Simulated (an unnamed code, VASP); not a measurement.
## GaAs in two plane-wave programs

Aim: how closely do two programs agree when they are given the same cell, functional and k mesh? The cell is taken from a series of runs on this material, whose earlier steps may have relaxed, scaled, displaced or heated it; both programs get it as it stands.

Method: plane waves, with VASP 6.6.1 beside it; PBEsol, in the unnamed code.

### Step 1. The structure

The cell holds 2 atoms: 1 Ga and 1 As. Its edges and angles: a = 3.991 Å, b = 4.111 Å, c = 24.900 Å, α = 90.0°, β = 90.0°, γ = 119.0°. Vacuum lies along c.

### Step 2. The unnamed code: zone-centre phonons, PBEsol, pair 1

The unnamed code runs on its PAW soft_1 files.

Second derivatives magnify differences that forces hide, and they need a tight electronic threshold.

input.yaml

```yaml
crystal:
  lattice:
    - [3.9909098697, 0.0, 0.0]
    - [-1.9954549348, 3.5944785046, 0.0]
    - [0.0, 0.0, 24.9]
  atoms:
    - { symbol: Ga, position: [0.3352051527, 0.6704103054, 0.412052572] }
    - { symbol: As, position: [0.6647948473, 0.3295896946, 0.3911602794] }
  periodic: [true, true, false]
kpoints:
  mp_grid: { grid: [9, 9, 1] }
hamiltonian:
  xc: pbesol
  pseudopotentials: { kind: paw, paw: { folder: soft_1 }, xc_functional: pbe }
scf:
  occupations: { method: fixed }
output:
  eigenvalues: true
phonons:
  method: dfpt
```

Command:

```
$ dft run input.yaml --threads 4 --pin off --max-ram 16384MiB --backend cpu --events-out ev --progress --plain --runs-dir out
```

Numbers of over 12 decimals in the logs are rounded to 6 here.

Output:

```text
zone centre: on kpoints.mp_grid the ground state, and the responses unless they are solved on pairs of k-points, stand on 25 of the mesh's 81 k-points, reduced under 2 symmetry operations, with k and −k counted as one. Each operation leaves every solved displacement unchanged or reverses it
Engine: dft, aarch64-unknown-linux-gnu
Pseudopotentials: kind: paw
Pseudopotential: Ga, paw, valence charge 13, recommended cutoff 420 eV (normal), soft_1/Ga.paw
Pseudopotential: As, paw, valence charge 15, recommended cutoff 420 eV (normal), soft_1/As.paw
Functional definition: PBEsol
  exchange = pbesol_x
  correlation = pbesol_c
Crystal: 2 atoms, lattice volume = 357.196 Å³
Basis set: ecut = 420 eV, 6977 PW (Γ), exchange–correlation on 60×60×360 points (8 copies of the dense FFT grid, shifted against one another)
Bands: 18, of which v1, the nominal top of the filled ones, is band 14 counted from 1 (13 counted from 0)
Symmetry: 2 space group operations
k-points: 25 of 81 (time reversal used)
Non-local potential: Ga, projectors of the file, l = 0: 2, l = 1: 2, l = 2: 3, l = 3: 1
Non-local potential: As, projectors of the file, l = 0: 2, l = 1: 2, l = 2: 3, l = 3: 1
PAW form: soft (Blöchl's): semilocal exchange-correlation on the pseudo side does not see the compensation charge
PAW frozen core: Ga, regenerated for the run's functional, and the local potential with it (the file was generated under x = pbe(κ = 0.804, μ = 0.219515), c = pbe(β = 0.066725))
PAW frozen core: As, regenerated for the run's functional, and the local potential with it (the file was generated under x = pbe(κ = 0.804, μ = 0.219515), c = pbe(β = 0.066725))
PAW one-centre angular grid: Ga, 590 points (default); XC on 64 Gauss nodes
PAW one-centre angular grid: As, 590 points (default); XC on 64 Gauss nodes
Initial density: superposition of atomic densities (neutral atoms: chi_scale 0, normalization atom)
Initial wavefunctions: pseudopotential atomic-orbital guess
Functional: x = pbesol(κ = 0.804, μ = 0.123457), c = pbesol(β = 0.046)
SCF iter   1: F=—  HF=-8556.154010 eV  |F-HF|=—  |Δ(HF+E_count)|=         —  Δρ=1.39e-2  dr2=1.14e0  ethr=3.10e-3  ⟨swp⟩=5.5  Hψ=2195  notcnv=0  defer=46
preconditioner: auto → Resta (q_TF=auto, 1.785 Å⁻¹)  ε∞=1.3  [insulator: Δε(μ)=0.935 eV  Ē_g=14.226 eV  n_scr=20 (ndim 8)  ℏωp=8.3 eV  f_vac=0.793  ε∞_Penn≈1.3  vacuum switching on, ρ_ref=1.5e-2 e/Å³]
SCF iter   2: F=—  HF=-8555.935007 eV  |F-HF|=—  |Δ(HF+E_count)|=   2.19e-1  Δρ=7.19e-3  dr2=3.90e-1  ethr=3.10e-3  ⟨swp⟩=4.3  Hψ=1083  notcnv=0  defer=50
SCF iter   3: F=—  HF=-8555.875789 eV  |F-HF|=—  |Δ(HF+E_count)|=   5.92e-2  Δρ=3.99e-3  dr2=1.03e-1  ethr=1.39e-3  ⟨swp⟩=4.5  Hψ=849  notcnv=0  defer=50
SCF iter   4: F=—  HF=-8555.862190 eV  |F-HF|=—  |Δ(HF+E_count)|=   1.36e-2  Δρ=1.78e-3  dr2=1.43e-2  ethr=3.67e-4  ⟨swp⟩=2.6  Hψ=763  notcnv=0  defer=50
SCF iter   5: F=—  HF=-8555.858775 eV  |F-HF|=—  |Δ(HF+E_count)|=   3.42e-3  Δρ=5.55e-4  dr2=9.28e-4  ethr=5.12e-5  ⟨swp⟩=3.0  Hψ=799  notcnv=0  defer=50
SCF iter   6: F=—  HF=-8555.858819 eV  |F-HF|=—  |Δ(HF+E_count)|=   4.43e-5  Δρ=9.62e-5  dr2=1.98e-5  ethr=3.31e-6  ⟨swp⟩=3.0  Hψ=934  notcnv=0  defer=50
SCF iter   7: F=—  HF=-8555.858825 eV  |F-HF|=—  |Δ(HF+E_count)|=   6.00e-6  Δρ=4.44e-5  dr2=3.94e-6  ethr=7.06e-8  ⟨swp⟩=3.0  Hψ=957  notcnv=0  defer=49
SCF iter   8: F=—  HF=-8555.858827 eV  |F-HF|=—  |Δ(HF+E_count)|=   2.24e-6  Δρ=5.90e-6  dr2=1.14e-7  ethr=1.41e-8  ⟨swp⟩=3.0  Hψ=749  notcnv=0  defer=49
SCF iter   9: F=—  HF=-8555.858812 eV  |F-HF|=—  |Δ(HF+E_count)|=   1.49e-5  Δρ=1.29e-6  dr2=7.54e-9  ethr=4.08e-10  ⟨swp⟩=2.8  Hψ=898  notcnv=0  defer=46
SCF iter  10: F=—  HF=-8555.858812 eV  |F-HF|=—  |Δ(HF+E_count)|=   4.83e-9  Δρ=3.32e-7  dr2=5.16e-10  ethr=2.69e-11  ⟨swp⟩=2.9  Hψ=909  notcnv=0  defer=46
SCF iter  11: F=-8555.858812 eV  HF=-8555.858812 eV  |F-HF|=3.09e-11  |Δ(HF+E_count)|=  7.62e-10  Δρ=8.80e-8  dr2=4.69e-11  ethr=1.00e-12  ⟨swp⟩=17.9  Hψ=3961  notcnv=0
SCF 1 converged in 11 iterations: F = -8555.858812 eV  dr2 = 4.69e-11
  greatest PAW one-centre occupation: 0.999 electrons in one spin orbital (limit 2), on the As atom at site 1 (counted from 0), in its partial waves of l = 2
DFPT response loops at Γ: preconditioner auto → none (the input reference at scf.mixing.eps_inf says where Resta's filter doesn't serve); β = 0.50; Broyden in place of MSR1
SCF converged after 11 iterations
Free energy (F): -8555.858812 eV
Harris-Foulkes:  -8555.858812 eV  (|F-HF|=3.09e-11)
Internal energy: -8555.858812 eV  (E = F + TS)
E sigma→0 (E₀):  -8555.858812 eV
Fermi energy:    -5.259058 eV
--- Per-component energies (eV) ---
  E_band       = -673.308533
  E_kinetic    = 207.169154
  E_local      = -31227.060685  (includes V_loc(G=0)·N_el)
  E_nonlocal   = -485.704669
  E_hartree    = 15737.866371
  E_xc         = -131.227126
  E_vxc        = -127.529060  (∫ρ·V_xc dr)
  E_paw        = -3920.769459  (= ΣΔE_a)
  E_vpaw       = -515.915688  (= ΣTr[D̂ρ^β])
  E_aug_tail   = -0.000221  (compensation charges beyond the density's cutoff)
  E_ewald      = 11262.038412
  E_core_change = 1.829409  (= ΣΔE_core)
  E_smearing   = -0.000000  (= −TS)
  E_closure    = 0.000000  (closes the sum)
  Σ components = -8555.858812   (vs F -8555.858812, Δ=0.00e0)
--- Band table (eV; the first three rows and the last of 25) ---
  k-point 0: bands = [... 10 lower, -16.4151, -7.6737, -5.7087, -5.3973, -4.4994, -1.6722 (-1.6723°), -0.4824, -0.3185]
  k-point 1: bands = [... 10 lower, -16.3095, -7.8660, -6.6660, -5.6057, -3.3679, -1.5682 (-1.5682°), -0.6454, -0.0274]
  k-point 2: bands = [... 10 lower, -16.0073, -9.0317, -6.7820, -6.0428, -2.6810, -1.6195 (-1.6194°), -0.2151, 0.3379]
  k-point 24: bands = [... 10 lower, -15.2314, -10.5727, -7.7373, -5.9307, -2.7290, -0.9135, -0.1636, 0.9559]
  ° read free of the cell's end (the report's vacuum.weakly_bound_levels)
--- Phonons (Γ-DFPT): 6 representative perturbations + reference, on 25 of 81 k-points (Σ response iterations 20) ---
  k mesh reduced under 2 symmetry operations, with k and −k counted as one. Each operation leaves every solved displacement unchanged or reverses it
  ASR residual: 9.795e-5 → 0.000e0 eV/Å²; symmetrization residual: 1.013e-5 eV/Å²
  ASR residual per site (eV/Å²): 7.57e-5 9.79e-5
  Γ frequencies (cm⁻¹): 0.00 0.00 0.00 132.13 271.14 278.23
  non-analytic LO–TO correction: not included (Born effective charges unavailable; polar crystals: no LO–TO splitting at Γ)
```

Run time: 32 s. Hardware: 4 threads of Arm Neoverse V1, shared host; peak memory 1.1 GiB.

Reading the cycles: dr2 is the Hartree energy of the density residual (eV), the measure of convergence; HF is the Harris–Foulkes estimate of the energy, which meets the free energy F at convergence.

(Continued in part 2 of 3.)

[Lines on the potential files, build, host, timing and source positions are cut from VASP's logs without a mark.]

[Logs are printed without paths, hosts, clocks, repeated set-up lines and the standing remarks that a program may print on its own settings, such as how far it seeks lower states.]

[Hosts, paths, dates, database ids (printed as entryN), source tags and the programs' standing remarks are cut or masked in the printed files.]

[VASP runs that did not converge can be left out without a line of their own.]
